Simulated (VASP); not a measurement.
# Al2Pt: molecular dynamics, part 2 of 3

Aim: follow Al2Pt in time and read averages from the run. The start is a cell from a database of measured crystal structures.

VASP 6.6.1; LDA; plane waves and PAW (Pt, Al).

So far. Step 2 (Relax the host): The run ended after 3 ionic steps, 0.017 eV below its first step, once forces and stress met EDIFFG = -0.02.

The database entry behind the starting cell differs from later determinations by our own check (0.1 to 0.3 % short, probably kX units), so it need not match the best structure at ambient conditions.

### Step 3. Molecular dynamics

System of this step: Al2Pt. It takes space group Fm-3m (No. 225, cubic). The conventional cell has a = 5.857 Å, b = 5.857 Å, c = 5.857 Å, α = 90.00°, β = 90.00°, γ = 90.00°. Nearest to Pt lie 8 Al at 2.54 Å. Nearest to Al lie 4 Pt at 2.54 Å. Farther neighbours are not listed.

Few k-points, a looser threshold and, at fixed cell, a modest cutoff make many steps affordable, at some cost in the accuracy of forces and more in that of pressure. The electronic smearing is set to the highest ionic temperature of the stage, and to no less than 300 K.

Contents of INCAR:

```
SYSTEM = Al2Pt
PREC = Normal
ENCUT = 220
EDIFF = 1E-04
NELM = 120
ISMEAR = -1
SIGMA = 0.1551
LREAL = Auto
ALGO = VeryFast
GGA = CA
NBANDS = 88
LASPH = .TRUE.
LWAVE = .FALSE.
LCHARG = .FALSE.
NCORE = 4
IBRION = 0
NSW = 180
POTIM = 2
TEBEG = 300
TEEND = 1800
ISYM = 0
ISIF = 2
NELMIN = 4
MAXMIX = 40
NBLOCK = 5
RANDOM_SEED = 83798 0 0
NWRITE = 1
MDALGO = 0
SMASS = -1
```

Contents of POSCAR:

```
Al2Pt
1.0
    0.0000000000      5.8566490246      5.8566490246
    5.8566490246      0.0000000000      5.8566490246
    5.8566490246      5.8566490246      0.0000000000
Pt Al
8 16
Direct
    0.0000000000      0.0000000000      0.0000000000
    0.0000000000      0.0000000000      0.5000000000
    0.0000000000      0.5000000000      0.0000000000
    0.0000000000      0.5000000000      0.5000000000
    0.5000000000      0.0000000000      0.0000000000
    0.5000000000      0.0000000000      0.5000000000
    0.5000000000      0.5000000000      0.0000000000
    0.5000000000      0.5000000000      0.5000000000
    0.3750000000      0.3750000000      0.3750000000
    0.3750000000      0.3750000000      0.8750000000
    0.3750000000      0.8750000000      0.3750000000
    0.3750000000      0.8750000000      0.8750000000
    0.8750000000      0.3750000000      0.3750000000
    0.8750000000      0.3750000000      0.8750000000
    0.8750000000      0.8750000000      0.3750000000
    0.8750000000      0.8750000000      0.8750000000
    0.1250000000      0.1250000000      0.1250000000
    0.1250000000      0.1250000000      0.6250000000
    0.1250000000      0.6250000000      0.1250000000
    0.1250000000      0.6250000000      0.6250000000
    0.6250000000      0.1250000000      0.1250000000
    0.6250000000      0.1250000000      0.6250000000
    0.6250000000      0.6250000000      0.1250000000
    0.6250000000      0.6250000000      0.6250000000
```

Contents of KPOINTS:

```
Automatic mesh
0
Gamma
2 2 2
0 0 0
```

PAW data sets: Pt and Al (LDA family, release 64).

On the command line:

```bash
> mpirun -np 4 vasp_std
```

What it wrote:

```text
[banner, memory and clock lines left out]
running    4 mpi-ranks, on    1 nodes
 distrk:  each k-point on    4 cores,    1 groups
 distr:  one band on    4 cores,    1 groups

 POSCAR found type information on POSCAR PtAl
 POSCAR found :  2 types and      24 ions
 LDA part: xc-table for (Slater(with rela. corr.)+CA(PZ))
 , standard interpolation
 POSCAR, INCAR and KPOINTS ok, starting setup
 FFT: planning ... GRIDC
 FFT: planning ... GRID_SOFT
 FFT: planning ... GRID
 WAVECAR not read
 prediction of wavefunctions initialized - no I/O
 entering main loop
       N       E                     dE             d eps       ncg     rms          rms(c)
RMM:   1     0.672687069807E+03    0.67269E+03   -0.22578E+04   704   0.520E+02
RMM:   2     0.107853722062E+03   -0.56483E+03   -0.53960E+03   704   0.144E+02
RMM:   3    -0.728543794359E+02   -0.18071E+03   -0.15947E+03   704   0.735E+01
RMM:   4    -0.129439460851E+03   -0.56585E+02   -0.43927E+02   704   0.453E+01
RMM:   5    -0.146666053787E+03   -0.17227E+02   -0.13528E+02   704   0.226E+01
RMM:   6    -0.151812777190E+03   -0.51467E+01   -0.41325E+01   704   0.126E+01
RMM:   7    -0.153202214410E+03   -0.13894E+01   -0.12321E+01   704   0.629E+00
RMM:   8    -0.153608177056E+03   -0.40596E+00   -0.36747E+00   704   0.343E+00
RMM:   9    -0.153727559726E+03   -0.11938E+00   -0.11328E+00  1432   0.174E+00
RMM:  10    -0.153768604798E+03   -0.41045E-01   -0.39927E-01  1404   0.768E-01
RMM:  11    -0.153774730825E+03   -0.61260E-02   -0.52146E-02  1355   0.374E-01
RMM:  12    -0.153776962716E+03   -0.22319E-02   -0.22032E-02  1250   0.177E-01    0.262E+01
RMM:  13    -0.149856753091E+03    0.39202E+01   -0.19610E+01  2482   0.116E+01    0.721E+00
RMM:  14    -0.149010783609E+03    0.84597E+00   -0.15166E+00  1940   0.255E+00    0.505E+00
RMM:  15    -0.148718924966E+03    0.29186E+00   -0.27555E-01  1550   0.179E+00    0.600E-01
RMM:  16    -0.148716209849E+03    0.27151E-02   -0.25408E-02  1408   0.410E-01    0.384E-01
RMM:  17    -0.148716162796E+03    0.47053E-04   -0.56732E-03  1408   0.224E-01    0.107E-01
RMM:  18    -0.148716030127E+03    0.13267E-03   -0.89523E-04  1403   0.874E-02    0.409E-02
RMM:  19    -0.148716068525E+03   -0.38398E-04   -0.32140E-04  1023   0.413E-02
      1 T=   308. E= -.14779939E+03 F= -.14871607E+03 E0= -.14830071E+03  EK= 0.91667E+00 SP= 0.00E+00 SK= 0.00E+00
 bond charge predicted
       N       E                     dE             d eps       ncg     rms          rms(c)
RMM:   1    -0.148700251636E+03    0.15778E-01   -0.81364E-01  1408   0.235E+00    0.229E-01
RMM:   2    -0.148706951206E+03   -0.66996E-02   -0.73278E-02  1408   0.932E-01    0.981E-02
RMM:   3    -0.148708075421E+03   -0.11242E-02   -0.12317E-02  1408   0.312E-01    0.759E-02
RMM:   4    -0.148708267517E+03   -0.19210E-03   -0.23858E-03  1380   0.156E-01    0.620E-02
RMM:   5    -0.148708263638E+03    0.38786E-05   -0.46566E-04  1282   0.648E-02
      2 T=   306. E= -.14779987E+03 F= -.14870826E+03 E0= -.14829284E+03  EK= 0.90840E+00 SP= 0.00E+00 SK= 0.00E+00
[... from here on, the cycles between the ionic steps are left out ...]
      4 T=   285. E= -.14780020E+03 F= -.14864765E+03 E0= -.14823253E+03  EK= 0.84746E+00 SP= 0.00E+00 SK= 0.00E+00
      7 T=   324. E= -.14748874E+03 F= -.14845314E+03 E0= -.14803895E+03  EK= 0.96441E+00 SP= 0.00E+00 SK= 0.00E+00
     10 T=   228. E= -.14748787E+03 F= -.14816531E+03 E0= -.14775246E+03  EK= 0.67744E+00 SP= 0.00E+00 SK= 0.00E+00
     13 T=   318. E= -.14688111E+03 F= -.14782661E+03 E0= -.14741561E+03  EK= 0.94551E+00 SP= 0.00E+00 SK= 0.00E+00
     16 T=   433. E= -.14628151E+03 F= -.14756981E+03 E0= -.14716082E+03  EK= 0.12883E+01 SP= 0.00E+00 SK= 0.00E+00
     19 T=   392. E= -.14626790E+03 F= -.14743227E+03 E0= -.14702556E+03  EK= 0.11644E+01 SP= 0.00E+00 SK= 0.00E+00
     22 T=   481. E= -.14602386E+03 F= -.14745416E+03 E0= -.14704863E+03  EK= 0.14303E+01 SP= 0.00E+00 SK= 0.00E+00
     25 T=   503. E= -.14602469E+03 F= -.14752078E+03 E0= -.14711475E+03  EK= 0.14961E+01 SP= 0.00E+00 SK= 0.00E+00
     28 T=   516. E= -.14599785E+03 F= -.14753223E+03 E0= -.14712401E+03  EK= 0.15344E+01 SP= 0.00E+00 SK= 0.00E+00
     31 T=   558. E= -.14579914E+03 F= -.14745907E+03 E0= -.14704772E+03  EK= 0.16599E+01 SP= 0.00E+00 SK= 0.00E+00
     34 T=   509. E= -.14579761E+03 F= -.14731069E+03 E0= -.14689621E+03  EK= 0.15131E+01 SP= 0.00E+00 SK= 0.00E+00
     37 T=   578. E= -.14540452E+03 F= -.14712161E+03 E0= -.14670539E+03  EK= 0.17171E+01 SP= 0.00E+00 SK= 0.00E+00
     40 T=   500. E= -.14540447E+03 F= -.14688954E+03 E0= -.14647393E+03  EK= 0.14851E+01 SP= 0.00E+00 SK= 0.00E+00
     43 T=   577. E= -.14489416E+03 F= -.14661009E+03 E0= -.14619794E+03  EK= 0.17159E+01 SP= 0.00E+00 SK= 0.00E+00
     46 T=   683. E= -.14427340E+03 F= -.14630495E+03 E0= -.14589799E+03  EK= 0.20315E+01 SP= 0.00E+00 SK= 0.00E+00
     49 T=   575. E= -.14426139E+03 F= -.14597186E+03 E0= -.14557042E+03  EK= 0.17105E+01 SP= 0.00E+00 SK= 0.00E+00
     52 T=   699. E= -.14363582E+03 F= -.14571423E+03 E0= -.14531550E+03  EK= 0.20784E+01 SP= 0.00E+00 SK= 0.00E+00
     55 T=   631. E= -.14363583E+03 F= -.14551042E+03 E0= -.14511100E+03  EK= 0.18746E+01 SP= 0.00E+00 SK= 0.00E+00
     58 T=   740. E= -.14318146E+03 F= -.14538134E+03 E0= -.14497920E+03  EK= 0.21999E+01 SP= 0.00E+00 SK= 0.00E+00
     61 T=   808. E= -.14292414E+03 F= -.14532732E+03 E0= -.14492319E+03  EK= 0.24032E+01 SP= 0.00E+00 SK= 0.00E+00
     64 T=   814. E= -.14292456E+03 F= -.14534336E+03 E0= -.14493979E+03  EK= 0.24188E+01 SP= 0.00E+00 SK= 0.00E+00
     67 T=   852. E= -.14283865E+03 F= -.14537080E+03 E0= -.14497016E+03  EK= 0.25322E+01 SP= 0.00E+00 SK= 0.00E+00
     70 T=   838. E= -.14283896E+03 F= -.14532950E+03 E0= -.14493248E+03  EK= 0.24905E+01 SP= 0.00E+00 SK= 0.00E+00
     73 T=   853. E= -.14264063E+03 F= -.14517793E+03 E0= -.14478335E+03  EK= 0.25373E+01 SP= 0.00E+00 SK= 0.00E+00
     76 T=   933. E= -.14218331E+03 F= -.14495811E+03 E0= -.14456339E+03  EK= 0.27748E+01 SP= 0.00E+00 SK= 0.00E+00
     79 T=   857. E= -.14217912E+03 F= -.14472577E+03 E0= -.14432831E+03  EK= 0.25467E+01 SP= 0.00E+00 SK= 0.00E+00
     82 T=   959. E= -.14170710E+03 F= -.14455704E+03 E0= -.14415601E+03  EK= 0.28499E+01 SP= 0.00E+00 SK= 0.00E+00
     85 T=   924. E= -.14170690E+03 F= -.14445518E+03 E0= -.14405189E+03  EK= 0.27483E+01 SP= 0.00E+00 SK= 0.00E+00
     88 T=  1019. E= -.14142283E+03 F= -.14445153E+03 E0= -.14404852E+03  EK= 0.30287E+01 SP= 0.00E+00 SK= 0.00E+00
     91 T=  1058. E= -.14134047E+03 F= -.14448689E+03 E0= -.14408584E+03  EK= 0.31464E+01 SP= 0.00E+00 SK= 0.00E+00
     94 T=  1048. E= -.14134086E+03 F= -.14445679E+03 E0= -.14405752E+03  EK= 0.31159E+01 SP= 0.00E+00 SK= 0.00E+00
     97 T=  1081. E= -.14110421E+03 F= -.14431912E+03 E0= -.14392089E+03  EK= 0.32149E+01 SP= 0.00E+00 SK= 0.00E+00
    100 T=  1023. E= -.14110330E+03 F= -.14414614E+03 E0= -.14374926E+03  EK= 0.30428E+01 SP= 0.00E+00 SK= 0.00E+00
    103 T=  1125. E= -.14071176E+03 F= -.14405651E+03 E0= -.14366175E+03  EK= 0.33447E+01 SP= 0.00E+00 SK= 0.00E+00
    106 T=  1183. E= -.14054094E+03 F= -.14405899E+03 E0= -.14366649E+03  EK= 0.35180E+01 SP= 0.00E+00 SK= 0.00E+00
    109 T=  1207. E= -.14054102E+03 F= -.14412922E+03 E0= -.14373870E+03  EK= 0.35882E+01 SP= 0.00E+00 SK= 0.00E+00
    112 T=  1245. E= -.14057558E+03 F= -.14427819E+03 E0= -.14388859E+03  EK= 0.37026E+01 SP= 0.00E+00 SK= 0.00E+00
    115 T=  1324. E= -.14057646E+03 F= -.14451377E+03 E0= -.14412294E+03  EK= 0.39373E+01 SP= 0.00E+00 SK= 0.00E+00
    118 T=  1319. E= -.14083202E+03 F= -.14475451E+03 E0= -.14436005E+03  EK= 0.39225E+01 SP= 0.00E+00 SK= 0.00E+00
    121 T=  1308. E= -.14102214E+03 F= -.14491182E+03 E0= -.14451222E+03  EK= 0.38897E+01 SP= 0.00E+00 SK= 0.00E+00
    124 T=  1317. E= -.14102178E+03 F= -.14493858E+03 E0= -.14453381E+03  EK= 0.39168E+01 SP= 0.00E+00 SK= 0.00E+00
    127 T=  1340. E= -.14088608E+03 F= -.14487085E+03 E0= -.14446233E+03  EK= 0.39848E+01 SP= 0.00E+00 SK= 0.00E+00
    130 T=  1314. E= -.14088543E+03 F= -.14479164E+03 E0= -.14438178E+03  EK= 0.39062E+01 SP= 0.00E+00 SK= 0.00E+00
    133 T=  1398. E= -.14064507E+03 F= -.14480097E+03 E0= -.14439174E+03  EK= 0.41559E+01 SP= 0.00E+00 SK= 0.00E+00
    136 T=  1433. E= -.14066069E+03 F= -.14492199E+03 E0= -.14451417E+03  EK= 0.42613E+01 SP= 0.00E+00 SK= 0.00E+00
    139 T=  1493. E= -.14066144E+03 F= -.14510145E+03 E0= -.14469514E+03  EK= 0.44400E+01 SP= 0.00E+00 SK= 0.00E+00
    142 T=  1491. E= -.14082613E+03 F= -.14525847E+03 E0= -.14485360E+03  EK= 0.44323E+01 SP= 0.00E+00 SK= 0.00E+00
    145 T=  1530. E= -.14082617E+03 F= -.14537404E+03 E0= -.14497028E+03  EK= 0.45479E+01 SP= 0.00E+00 SK= 0.00E+00
    148 T=  1537. E= -.14089740E+03 F= -.14546579E+03 E0= -.14506216E+03  EK= 0.45684E+01 SP= 0.00E+00 SK= 0.00E+00
    151 T=  1558. E= -.14090205E+03 F= -.14553498E+03 E0= -.14513031E+03  EK= 0.46329E+01 SP= 0.00E+00 SK= 0.00E+00
    154 T=  1564. E= -.14090248E+03 F= -.14555290E+03 E0= -.14514677E+03  EK= 0.46504E+01 SP= 0.00E+00 SK= 0.00E+00
    157 T=  1589. E= -.14076396E+03 F= -.14548688E+03 E0= -.14507948E+03  EK= 0.47229E+01 SP= 0.00E+00 SK= 0.00E+00
    160 T=  1526. E= -.14076440E+03 F= -.14530204E+03 E0= -.14489363E+03  EK= 0.45376E+01 SP= 0.00E+00 SK= 0.00E+00
    163 T=  1564. E= -.14032982E+03 F= -.14497960E+03 E0= -.14457048E+03  EK= 0.46498E+01 SP= 0.00E+00 SK= 0.00E+00
    166 T=  1683. E= -.13957617E+03 F= -.14458071E+03 E0= -.14417118E+03  EK= 0.50045E+01 SP= 0.00E+00 SK= 0.00E+00
    169 T=  1577. E= -.13956911E+03 F= -.14425838E+03 E0= -.14384865E+03  EK= 0.46893E+01 SP= 0.00E+00 SK= 0.00E+00
    172 T=  1737. E= -.13909017E+03 F= -.14425294E+03 E0= -.14384343E+03  EK= 0.51628E+01 SP= 0.00E+00 SK= 0.00E+00
    175 T=  1806. E= -.13909291E+03 F= -.14446165E+03 E0= -.14405373E+03  EK= 0.53687E+01 SP= 0.00E+00 SK= 0.00E+00
    178 T=  1796. E= -.13927414E+03 F= -.14461441E+03 E0= -.14421057E+03  EK= 0.53403E+01 SP= 0.00E+00 SK= 0.00E+00
    179 T=  1805. E= -.13927391E+03 F= -.14463869E+03 E0= -.14423679E+03  EK= 0.53648E+01 SP= 0.00E+00 SK= 0.00E+00
Information: wavefunction orthogonal band   85  0.8482
Information: wavefunction orthogonal band   86  0.8956
 bond charge predicted
 prediction of wavefunctions
       N       E                     dE             d eps       ncg     rms          rms(c)
RMM:   1    -0.144653604537E+03   -0.14923E-01   -0.34475E-02  1411   0.274E-01    0.149E-02
RMM:   2    -0.144653826023E+03   -0.22149E-03   -0.23191E-03  1407   0.119E-01    0.502E-03
RMM:   3    -0.144653881923E+03   -0.55901E-04   -0.55747E-04  1167   0.450E-02    0.101E-02
RMM:   4    -0.144653890822E+03   -0.88984E-05   -0.91180E-05   869   0.200E-02
    180 T=  1810. E= -.13927376E+03 F= -.14465389E+03 E0= -.14425413E+03  EK= 0.53801E+01 SP= 0.00E+00 SK= 0.00E+00
Information: wavefunction orthogonal band   81  0.8641
Information: wavefunction orthogonal band   83  0.8610
Information: wavefunction orthogonal band   85  0.8595
 bond charge predicted
 prediction of wavefunctions
 wavefunctions rotated
```

It took 42 min on 4 MPI ranks of AMD EPYC 7571, shared host; peak memory 0.54 GiB; 2.4 h of CPU time.

### A check: the k mesh of a metal's dynamics

The dynamics in step 3 has a 2×2×2 mesh on 24 atoms. A supercell needs fewer k points than a small cell, but a metal's forces depend on its Fermi surface, which so few points may not resolve. VASP doesn't warn of that. Single points on the positions of the run's POSCAR and of its CONTCAR, with a tighter EDIFF, measure it:

| k mesh | r.m.s. force error at CONTCAR (meV/Å) | energy at CONTCAR less that at POSCAR (meV/atom) | wall time |
| --- | --- | --- | --- |
| 2×2×2 | 24.1 | 169.3 | 59 s on 4 ranks, 2 runs |
| 3×3×3 | 7.2 | 171.9 | 70 s on 4 ranks, 2 runs |
| 4×4×4 | 4.0 | 171.0 | 4.4 min on 4 ranks, 2 runs |
| 5×5×5 | 2.9 | 171.5 | 6.5 min on 4 ranks, 2 runs |
| 6×6×6 | reference | 171.5 | 3.6 min on 8 ranks, 2 runs |

On the first mesh the force components are off by 24 meV/Å (2.2 % of the r.m.s. force), and the energy difference by 2.2 meV/atom. On 4×4×4 those errors are 4 meV/Å (0.37 % of the r.m.s. force) and 0.5 meV/atom.

Below, "first run" is the dynamics in step 3. The rerun repeats the dynamics from the same start on the 4×4×4 mesh. Changes from the first run's INCAR to the rerun's:

```diff
+KPAR = 8
```

The rerun's KPOINTS:

```
Automatic mesh
0
Gamma
4 4 4
0 0 0
```

KPAR sets how the ranks divide the work, and VASP may round the number of bands up to suit it. The runs side by side (means are over each run's second half):

| run | k mesh | mean temperature (K) | mean potential energy above the first step (meV/atom) | r.m.s. displacement at the end, less the common drift (Å) | wall time |
| --- | --- | --- | --- | --- | --- |
| first run | 2×2×2 | 1414 | 165.0 | 0.27 | 42 min on 4 ranks |
| the same again | 2×2×2 | 1414 | 165.0 | 0.27 | 6 min on 8 ranks |
| rerun | 4×4×4 | 1413 | 163.6 | 0.28 | 20 min on 32 ranks |

The first run was on 4 MPI ranks of AMD EPYC 7571, shared host. The later ones used another build of VASP 6.6.1, on AMD EPYC (Zen 3, Zen 4 and Zen 5) in virtual machines on shared hosts, so their times compare only roughly.

The mean temperature goes from 1414 to 1413 K, the mean potential energy above the first step goes from 165.0 to 163.6 meV/atom and the r.m.s. displacement at the end, less the common drift goes from 0.27 to 0.28 Å (+2.1 %). Values from runs this short scatter by chance, so the single points are the cleaner test. By them the first mesh's error is small beside the scatter of so short a run.

[end of part 2 of 3]

[Lines on the potential files, build, host, timing and source positions are cut from VASP's logs without a mark.]

[Logs are printed without paths, hosts, clocks, repeated set-up lines and the standing remarks that a program may print on its own settings, such as how far it seeks lower states.]

[Hosts, paths, dates, database ids (printed as entryN), source tags and the programs' standing remarks are cut or masked in the printed files.]

[Runs that stopped without an error message from VASP are left out.]
